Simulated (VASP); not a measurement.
# Zr5Ti3 in VASP: notebook, part 2 of 2

VASP 6.6.1. The steps go on from the part before.

## 4. Single point, PBE

Input file INCAR:

```
SYSTEM = Zr5Ti3
ALGO = Normal
EDIFF = 1E-6
ENCUT = 520
GGA = PE
ISIF = 2
ISMEAR = -1
ISYM = 0
LASPH = .True.
LCHARG = .True.
LELF = .True.
LREAL = Auto
LVHAR = .True.
LWAVE = .False.
NBANDS = 162
NELM = 60
PREC = Accurate
SIGMA = 0.1853
```

Input file KPOINTS:

```
Automatic mesh
0
Gamma
  1 1 1
  0.25 0.25 0.25
```

Input file POSCAR:

```
Zr5Ti3
1.0
    8.0883500000     -0.0717440000      0.2860350000
   -0.0717440000      7.8939330000     -0.0068350000
    0.2860350000     -0.0068350000      8.1197920000
Zr Ti
15 9
Direct
    0.7064110203      0.0507762200      0.4013645644
    0.0459263923      0.4927241183      0.8333919408
    0.8778049474      0.8798835806      0.8093335477
    0.2709579484      0.1413114449      0.7934851542
    0.1292448765      0.0501289429      0.2542753648
    0.6031655688      0.7072385951      0.5586795219
    0.4894084473      0.1006339488      0.0967855935
    0.9485754337      0.4469407360      0.1799017839
    0.9878454890      0.1477446500      0.5481172979
    0.0748956012      0.8108707932      0.0566793507
    0.6653962366      0.4220989638      0.0349307512
    0.2884540784      0.4374580867      0.1445468140
    0.4109397845      0.5232961138      0.7645936703
    0.7823980270      0.4153540510      0.6422363683
    0.3932856383      0.1091624603      0.4417356587
    0.4019743435      0.7756371466      0.9541214539
    0.1808387642      0.8637810819      0.5850608892
    0.9257940676      0.7213411412      0.4495199952
    0.8639878991      0.1337128930      0.0401858999
    0.1776334467      0.4928269499      0.4852653971
    0.3634585529      0.7917547190      0.2716508965
    0.6752410055      0.7619448850      0.1049570398
    0.5228316134      0.4507127045      0.3587213171
    0.5981021076      0.0805834982      0.8113384742
```

Potentials or basis: VASP PAW PBE potentials, release 64 (Zr_sv, Ti_sv).

On the command line:

```sh
$ cat potpaw_PBE.64/Zr_sv/POTCAR potpaw_PBE.64/Ti_sv/POTCAR > POTCAR
$ mpirun -np 1 vasp_std > vasp.out
```

OUTCAR:

```text
SYSTEM = Zr5Ti3
   EDIFF = 1E-6
   ENCUT = 520
   GGA = PE
   ISIF = 2
   ISMEAR = -1
   ISYM = 0
   LASPH = .True.
   LREAL = Auto
   NELM = 60
   PREC = Accurate

 ion  position               nearest neighbor table
   1  0.706  0.051  0.401-  15 2.58   9 2.74   6 3.08   7 3.16  19 3.18  18 3.22  22 3.33  24 3.39
                             5 3.54  14 3.55
   2  0.046  0.493  0.833-  14 2.78   8 2.89  20 2.95  13 2.97  10 3.11  12 3.34   4 3.35   3 3.38
                            11 3.42   9 3.62
   3  0.878  0.880  0.809-  10 2.71  19 2.74  24 2.79  22 2.95  17 2.96   9 3.07  18 3.18   2 3.38
                             6 3.39   4 3.76
   4  0.271  0.141  0.793-  24 2.71  17 2.88  15 2.97   9 3.14   7 3.15  13 3.21   2 3.35  16 3.39
                            10 3.65  12 3.69   3 3.76
   5  0.129  0.050  0.254-  10 2.53   9 2.69  15 2.74  21 2.82  19 2.94   7 3.12  17 3.12  18 3.39
                            12 3.39   1 3.54   8 3.55
   6  0.603  0.707  0.559-  13 2.62  23 2.69  18 2.70  14 2.85   1 3.08  21 3.22   3 3.39  15 3.78

   7  0.489  0.101  0.097-  24 2.43  15 2.86  16 2.91  11 2.91  21 2.95  19 3.04  22 3.09   5 3.12
                            12 3.15   4 3.15   1 3.16
   8  0.949  0.447  0.180-  11 2.65  12 2.75  19 2.81   2 2.89  18 3.08  10 3.17  20 3.22   5 3.55
                             9 3.85
   9  0.988  0.148  0.548-   5 2.69   1 2.74  17 2.78  14 2.78   3 3.07  20 3.13   4 3.14  15 3.35
                             2 3.62   8 3.85
  10  0.075  0.811  0.057-   5 2.53   3 2.71  16 2.74  21 3.02  19 3.10   2 3.11   8 3.17  22 3.25
                            18 3.40  12 3.54   4 3.65
  11  0.665  0.422  0.035-   8 2.65  22 2.74  23 2.81  19 2.81   7 2.91  12 3.12  13 3.23  14 3.26
                            24 3.31   2 3.42
  12  0.288  0.437  0.145-  23 2.66   8 2.75  20 2.88  21 3.05  11 3.12   7 3.15  16 3.18  13 3.24
                             2 3.34   5 3.39  10 3.54   4 3.69  15 3.70
  13  0.411  0.523  0.765-  16 2.51   6 2.62   2 2.97  20 3.06   4 3.21  11 3.23  14 3.23  12 3.24
                            23 3.41
  14  0.782  0.415  0.642-   2 2.78   9 2.78   6 2.85  18 3.05  13 3.23  23 3.24  11 3.26  24 3.27
                            20 3.40   1 3.55
  15  0.393  0.109  0.442-   1 2.58   5 2.74  17 2.77   7 2.86  21 2.87  23 2.94   4 2.97   9 3.35
                            12 3.70   6 3.78
  16  0.402  0.776  0.954-  13 2.51  21 2.58  22 2.61  10 2.74   7 2.91  12 3.18   4 3.39
  17  0.181  0.864  0.585-  18 2.64  15 2.77   9 2.78   4 2.88  21 2.91   3 2.96   5 3.12
  18  0.926  0.721  0.450-  17 2.64   6 2.70  20 2.78  14 3.05   8 3.08   3 3.18   1 3.22   5 3.39
                            10 3.40
  19  0.864  0.134  0.040-   3 2.74   8 2.81  11 2.81   5 2.94   7 3.04  10 3.10   1 3.18
  20  0.178  0.493  0.485-  18 2.78  12 2.88   2 2.95  13 3.06   9 3.13   8 3.22  14 3.40
  21  0.363  0.792  0.272-  16 2.58  22 2.79   5 2.82  15 2.87  17 2.91   7 2.95  10 3.02  12 3.05
                             6 3.22
  22  0.675  0.762  0.105-  16 2.61  11 2.74  21 2.79   3 2.95   7 3.09  10 3.25   1 3.33
  23  0.523  0.451  0.359-  12 2.66   6 2.69  11 2.81  15 2.94  14 3.24  13 3.41
  24  0.598  0.081  0.811-   7 2.43   4 2.71   3 2.79  14 3.27  11 3.31   1 3.39

IMPORTANT INFORMATION: All symmetrisations will be switched off!
NOSYMM: (Re-)initialisation of all symmetry stuff for point group C_1.

----------------------------------------------------------------------------------------

                                     Primitive cell

  volume of cell :     517.7520

  direct lattice vectors                    reciprocal lattice vectors
     8.088350000 -0.071744000  0.286035000     0.123798747  0.001121370 -0.004360101
    -0.071744000  7.893933000 -0.006835000     0.001121370  0.126689815  0.000067141
     0.286035000 -0.006835000  8.119792000    -0.004360101  0.000067141  0.123309513

[... 90 lines left out ...]
   ions per type =              15   9
   NGX,Y,Z   is equivalent  to a cutoff of  12.32, 12.64, 12.28 a.u.
   NGXF,Y,Z  is equivalent  to a cutoff of  24.65, 25.27, 24.55 a.u.
 SYSTEM =  Zr5Ti3
   PREC   = accura    normal or accurate (medium, high low for compatibility)
   ISTART =      0    job   : 0-new  1-cont  2-samecut
   ICHARG =      2    charge: 1-file 2-atom 10-const
   ISPIN  =      1    spin polarized calculation?
   LNONCOLLINEAR =      F non collinear calculations
   LSORBIT =      F    spin-orbit coupling
   LASPH  =      T    aspherical Exc in radial PAW
   ENCUT  =  520.0 eV  38.22 Ry    6.18 a.u.  15.05 14.68 15.11*2*pi/ulx,y,z
   NELM   =     60;   NELMIN=  2; NELMDL= -5     # of ELM steps
   EDIFF  = 0.1E-05   stopping-criterion for ELM
   LREAL  =      T    real-space projection
   EDIFFG = 0.1E-04   stopping-criterion for IOM
   NSW    =      0    number of steps for IOM
   IBRION =     -1    ionic relax: 0-MD 1-quasi-New 2-CG
   NFREE  =      0    steps in history (QN), initial steepest desc. (CG)
   ISIF   =      2    stress and relaxation
   ISYM   =      0    0-nonsym 1-usesym 2-fastsym
   POTIM  = 0.5000    time-step for ionic-motion
   TEBEG  =    0.0;   TEEND  =   0.0 temperature during run
   PSTRESS=    0.0 pullay stress
   NELECT =     288.0000    total number of electrons
   NUPDOWN=      -1.0000    fix difference up-down
   EMIN   =  10.00;   EMAX   =-10.00  energy-range for DOS
   EFERMI =   0.00;   METHOD = LEGACY
   ISMEAR =    -1;   SIGMA  =   0.19  broadening in eV -4-tet -1-fermi 0-gaus
   EFERMI_NEDOS =   21; number of points for ismear=-14 and -15
   IALGO  =     38    algorithm
   IMIX   =      4    mixing-type and parameters
     AMIX     =   0.40;   BMIX     =  1.00
     AMIX_MAG =   1.60;   BMIX_MAG =  1.00
  volume/ion in A,a.u.               =      21.57       145.58
  Fermi-wavevector in a.u.,A,eV,Ry     =   1.346372  2.544274 24.663519  1.812718
  Thomas-Fermi vector in A             =   2.474209
   LORBIT       =      0    0 simple, 1 ext, 2 COOP (PROOUT), +10 PAW based schemes
   GGA     = PE    functional components
   LHFCALC =     F    Hartree Fock is set to
   AEXX    =    0.0000 exact exchange contribution
   IVDW    =     0    specifies the selected vdW correction
   LEPSILON=     F    determine dielectric tensor
   LRPA    =     F    only Hartree local field effects (RPA)
 non-spin polarized calculation
  energy-cutoff  :      520.00
  volume of cell :      517.75
 maximum number of plane-waves:     13944
 NGX is ok and might be reduce to    60
   NGX = 31   NGY = 29   NGZ = 31

 number of electron     287.9999994 magnetization

 Free energy of the ion-electron system (eV)
  ---------------------------------------------------
  ext. energy  EPLUGINS =         0.00000000
  ---------------------------------------------------
  free energy    TOTEN  =      -188.77402327 eV

  energy without entropy =     -184.81656607  energy(sigma->0) =     -186.79529467

 E-fermi :   8.2048     XC(G=0): -11.0094

 val. band max:        8.1236778354   @ k =   0.2500   0.2500   0.2500
 cond. band min:       8.2288821828   @ k =   0.2500   0.2500   0.2500
 fundamental gap:      0.1052043474
 Fermi energy:         8.2047899757

 k-point     1 :       0.2500    0.2500    0.2500
  band No.  band energies     occupation
      1     -48.5930      2.00000
      2     -48.5284      2.00000
      3     -48.4886      2.00000
      4     -48.4600      2.00000
      5     -48.4111      2.00000
      6     -48.3763      2.00000
[... 148 lines left out ...]
    155       8.8431      0.06186
    156       8.8567      0.05759
 [bands above 156 left out]

------------------------ aborting loop because EDIFF is reached ----------------------------------------

  FORCE on cell =-STRESS in cart. coord.  units (eV):
  Direction    XX          YY          ZZ          XY          YZ          ZX
  --------------------------------------------------------------------------------------
  -------------------------------------------------------------------------------------
  Total       16.5878703      0.4897811      9.7744890     -0.3484640     12.2308072      0.1968520
  in kB       51.3309659      1.5156217     30.2470391     -1.0783178     37.8480865      0.6091561
  external PRESSURE =      27.6978756 kB  Pullay stress =       0.0000000 kB

 VOLUME and BASIS-vectors are now :
 -----------------------------------------------------------------------------
  energy-cutoff  :      520.00
  volume of cell :      517.75
      direct lattice vectors                 reciprocal lattice vectors
     8.088350000 -0.071744000  0.286035000     0.123798747  0.001121370 -0.004360101
    -0.071744000  7.893933000 -0.006835000     0.001121370  0.126689815  0.000067141
     0.286035000 -0.006835000  8.119792000    -0.004360101  0.000067141  0.123309513

 POSITION                                       TOTAL-FORCE (eV/Angst)
 -----------------------------------------------------------------------------------
      5.82486      0.34740      3.46071         1.248349     -0.078819     -0.719869
      0.57450      3.88054      6.77674         0.523833      0.299668     -0.244854
      7.26837      6.87723      6.81669        -0.918086     -1.335370     -1.418428
      2.40843      1.09064      6.51947        -1.641811      0.745283      1.283654
      1.11451      0.38470      2.10129        -0.310568      1.145520     -0.599311
      4.98768      5.53580      4.70405        -0.438099      2.673834      0.023632
[... 16 lines left out ...]
      4.29912      3.51793      3.05921         0.658909     -0.474148      0.834852
      5.06395      0.58766      6.75843         1.301837      0.180508     -2.058722
 -----------------------------------------------------------------------------------
    total drift:                               -0.023967      0.007433     -0.007615

  FREE ENERGIE OF THE ION-ELECTRON SYSTEM (eV)
  ---------------------------------------------------
  free  energy   TOTEN  =      -188.7740232685 eV

  energy  without entropy=     -184.8165660697  energy(sigma->0) =     -186.79529467
```

Wall time 4.6 min (1 thread of Intel Xeon 6975P-C (Granite Rapids), shared host); peak memory 0.55 GiB.

What came out:

```
Free energy   : -188.7740 eV
Pressure      : 2.8 GPa
Largest force : 2.849 eV/Å
```

Forces in eV/Å, atoms in the order of the input:
```
Zr   1.248 -0.079 -0.720
Zr   0.524  0.300 -0.245
Zr  -0.918 -1.335 -1.418
Zr  -1.642  0.745  1.284
Zr  -0.311  1.146 -0.599
Zr  -0.438  2.674  0.024
Zr  -0.659 -0.535  0.759
Zr  -0.665  0.110  2.769
Zr   0.481  0.650  1.244
Zr  -0.321 -1.199 -0.410
Zr  -0.619  0.476 -1.742
Zr  -0.013  0.017 -1.104
Zr  -0.566 -2.499 -0.619
Zr  -0.947 -0.397 -0.611
Zr  -0.820  1.195  1.397
Ti   0.173  0.972 -0.725
Ti   1.205 -1.383  0.776
Ti   0.351  0.519 -0.729
Ti   0.488 -0.249 -0.529
Ti   0.453 -0.176  0.007
Ti  -0.013 -1.339  1.331
Ti   1.049  0.682  1.085
Ti   0.659 -0.474  0.835
Ti   1.302  0.181 -2.059
```

Stress tensor (GPa, compression positive):
```
 5.13 -0.11  0.06
-0.11  0.15  3.78
 0.06  3.78  3.02
```

Levels at points of the mesh, in eV from the Fermi level:
```tsv
k point	band 141	band 142	band 143	band 144	band 145	band 146	band 147	band 148
(0.25, 0.25, 0.25)	-0.20	-0.17	-0.09	-0.08	0.02	0.07	0.13	0.18
```

Caveat: the k points lie up to 0.80 Å⁻¹ apart; the atoms stand as in a frame of molecular dynamics.

## 5. Single point, PBE

Input file INCAR:

```
SYSTEM = Zr5Ti3
ALGO = Normal
EDIFF = 1E-6
ENCUT = 520
GGA = PE
ISIF = 2
ISMEAR = -1
ISYM = 0
LASPH = .TRUE.
LCHARG = .FALSE.
LREAL = Auto
LWAVE = .FALSE.
NBANDS = 162
NELM = 100
PREC = Accurate
SIGMA = 0.1853
```

KPOINTS is that of step 4.

Input file POSCAR:

```
Zr5Ti3
1.0
    8.0883500000     -0.0717440000      0.2860350000
   -0.0717440000      7.8939330000     -0.0068350000
    0.2860350000     -0.0068350000      8.1197920000
Zr Ti
15 9
Direct
    0.7345236853      0.0139634616      0.4176976403
    0.0176058136      0.4878361924      0.7943095687
    0.8326704075      0.8566881623      0.7808119449
    0.2621980893      0.1209359802      0.7494345627
    0.1164004995      0.0524884210      0.2482869194
    0.5599355836      0.7516973980      0.5111745076
    0.4686162833      0.0740875018      0.1156355642
    0.9138893746      0.5095685623      0.2377483997
    1.0020073561      0.1261980208      0.5399715152
    0.0926864624      0.7972082741      0.0365772111
    0.6340538561      0.4340870389     -0.0174921488
    0.2669668136      0.4692169766      0.0841417176
    0.4204295398      0.4572751814      0.7643522042
    0.7532944445      0.3739598345      0.6267039155
    0.3461106203      0.2006486230      0.4351757634
    0.4008230355      0.8167775269      0.8647294484
    0.1915434915      0.8112660869      0.6627709012
    0.9528474386      0.7203520379      0.4515928350
    0.8795759606      0.1408232048      0.0397433846
    0.2564462181      0.5248160164      0.4744686223
    0.3531625580      0.7682745710      0.3038324509
    0.6383158318      0.7451316542      0.0899815298
    0.6018869916      0.4634859213      0.3309479086
    0.6490877526      0.1183783506      0.8230601598
```

On the command line:

```sh
$ cat potpaw_PBE.64/Zr_sv/POTCAR potpaw_PBE.64/Ti_sv/POTCAR > POTCAR
$ mpirun -np 1 vasp_std > vasp.out
```

Wall time 4.5 min (1 thread of Intel Xeon 6975P-C (Granite Rapids), shared host); peak memory 0.54 GiB.

The run converged. Its results:

* Free energy: -187.7944 eV
* Pressure: 3.3 GPa
* Largest force: 3.202 eV/Å

Forces in eV/Å, atoms in the order of the input:
```
Zr  -0.974  1.527 -1.294
Zr   0.831 -0.116  1.020
Zr   0.374 -1.447 -0.429
Zr  -0.299  0.599  3.132
Zr  -0.244  0.172 -1.396
Zr   0.571 -0.188  1.819
Zr   0.121  0.478 -0.446
Zr   0.753 -1.622 -1.239
Zr   0.436  0.928  1.936
Zr  -0.843 -0.117 -0.317
Zr   1.848 -0.258  1.428
Zr   0.255 -0.915  1.373
Zr  -1.263  0.459 -2.251
Zr  -0.437  1.164 -1.554
Zr   2.055 -0.503 -0.414
Ti   1.817 -0.163  1.046
Ti  -0.829 -0.843 -1.730
Ti   0.212  0.848  1.125
Ti  -0.303  0.455 -0.277
Ti  -1.042 -0.379  0.288
Ti  -1.135  0.516 -1.749
Ti   0.562  1.203  1.049
Ti  -1.547 -0.955 -0.360
Ti  -0.920 -0.845 -0.758
```

Stress tensor (GPa, compression positive):
```
 3.98 -0.04  0.83
-0.04  1.72  3.10
 0.83  3.10  4.21
```

Levels at points of the mesh, in eV from the Fermi level:
```csv
k point,band 142,band 143,band 144,band 145,band 146,band 147
"(0.25, 0.25, 0.25)",-0.16,-0.09,-0.04,0.02,0.11,0.16
```

Caveat: the k points lie up to 0.80 Å⁻¹ apart; the atoms stand as in a frame of molecular dynamics.

## 6. Overview

```tsv
cell	smearing	pressure (GPa)	largest force (eV/Å)
as given, atomic positions A	fermi-dirac 0.2568 eV	2.8	3.38
as given, atomic positions B	fermi-dirac 0.2568 eV	4.8	4.43
as given, atomic positions C	fermi-dirac 0.1853 eV	2.8	2.85
as given, atomic positions D	fermi-dirac 0.1853 eV	3.3	3.20
```

Alike in all rows: task single point; level PBE; potentials or basis VASP PAW PBE potentials, release 64 (Zr_sv, Ti_sv); no spin polarisation; k mesh 1 × 1 × 1, shifted; cutoff (eV) 520.

Caveats: all runs use coarse meshes; the atoms stand as in a frame of molecular dynamics; so wide a smearing shifts energies and pressures (at least some runs).

Absolute energies hang on the potentials; compare differences alone.

Checking the settings:

There is a warning in the output of some of the VASP runs behind these results:

```
Your highest band is occupied at some k-points! Unless you are
performing a calculation for an insulator or semiconductor, without
unoccupied bands, you have included TOO FEW BANDS!! Please increase
the parameter NBANDS in file INCAR to ensure that the highest band
is unoccupied at all k-points. It is always recommended to include
a few unoccupied bands to accelerate the convergence of
molecular-dynamics runs (even for insulators or semiconductors),
since the presence of unoccupied bands improves wavefunction
prediction and helps to suppress 'band-crossings'.
```

With so few bands the highest one wasn't always empty. A run without an empty band can't tell whether further states should be occupied, and if they should, its results are off.

The runs in the next table were repeated with the change shown and all else as before. The warning no longer appears. No other runs are compared here.

| run | change | quantity | first run | second run |
| --- | --- | --- | --- | --- |
| Zr5Ti3, PBE, 1×1×1 mesh; its input isn't in this part, but step 6 uses its results | NBANDS 162 → 227 | pressure (GPa) | 2.79 | 2.88 |
| Zr5Ti3, PBE, 1×1×1 mesh, LELF .TRUE., LVHAR .TRUE.; its input isn't in this part, but step 6 uses its results | NBANDS 162 → 227 | pressure (GPa) | 4.79 | 4.86 |

The values in the table hardly move, which could only be known by checking.

All runs used VASP 6.6.1, the later ones in a build with local bug fixes that don't change this comparison. The second runs took 5.2 min to 7.2 min each on one core of an Intel Xeon, on a shared host.
